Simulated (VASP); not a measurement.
Computed results, one entry a study.

```
! title: The (0 0 1) face of ZrSiTe in VASP
! method: PBE; plane waves and PAW (Te, Zr_sv, Si) (and 1 further level or step)
! program: VASP 6.6.1
! settings of one run: PAW datasets (Te, Zr_sv, Si), PAW release PBE 64, 4×4×1 k-mesh, ENCUT 300 eV, ISMEAR 0, SIGMA 0.05 eV
! notes: Values taken over the cell’s volume include its vacuum. Spin-orbit coupling is left out, which matters for the heavy elements here. The cell in the plane was kept as given and was not relaxed here.
! work function of the slab: 5.08 eV
! polarisability per area of the slab or monolayer: 1.50 Å
CELL_PARAMETERS angstrom
3.69740 0.00000 0.00000
0.00000 3.69740 0.00000
0.00000 0.00000 31.35566
ATOMIC_POSITIONS crystal
Te 0.50000 0.00000 0.23919
Te 0.00000 0.50000 0.45758
Te 0.50000 0.00000 0.54215
Te 0.00000 0.50000 0.76331
Zr 0.00000 0.50000 0.28052
Zr 0.50000 0.00000 0.41625
Zr 0.00000 0.50000 0.58338
Zr 0.50000 0.00000 0.71879
Si 0.00000 0.00000 0.34838
Si 0.50000 0.50000 0.34838
Si 0.00000 0.00000 0.65142
Si 0.50000 0.50000 0.65142
```

Measured cost of this study's runs, whether or not they are used above (VASP, PBE, ZrSiTe, 12 atoms, k-mesh 4×4×1, cutoff 300 eV), all on 2 MPI ranks of Intel Xeon Platinum 8375C at 2.90GHz (Ice Lake), shared host:

| run | runs | wall time |
| --- | --- | --- |
| relaxation of atoms | 1 | 99 s |
| SCF and DOS | 1 | 55 s |
| SCF or partial density | 4 | 2.8 to 63 s each |

[Lines on the potential files, build, host, timing and source positions are cut from VASP's logs without a mark.]

[Logs are printed without paths, hosts, clocks, repeated set-up lines and the standing remarks that a program may print on its own settings, such as how far it seeks lower states.]

[Hosts, paths, dates, database ids (printed as entryN), source tags and the programs' standing remarks are cut or masked in the printed files.]

[In band tables of VASP the shares of atoms and orbitals are scaled to a sum of 1 inside the atoms' spheres.]

[Runs that stopped without an error message from VASP are left out.]
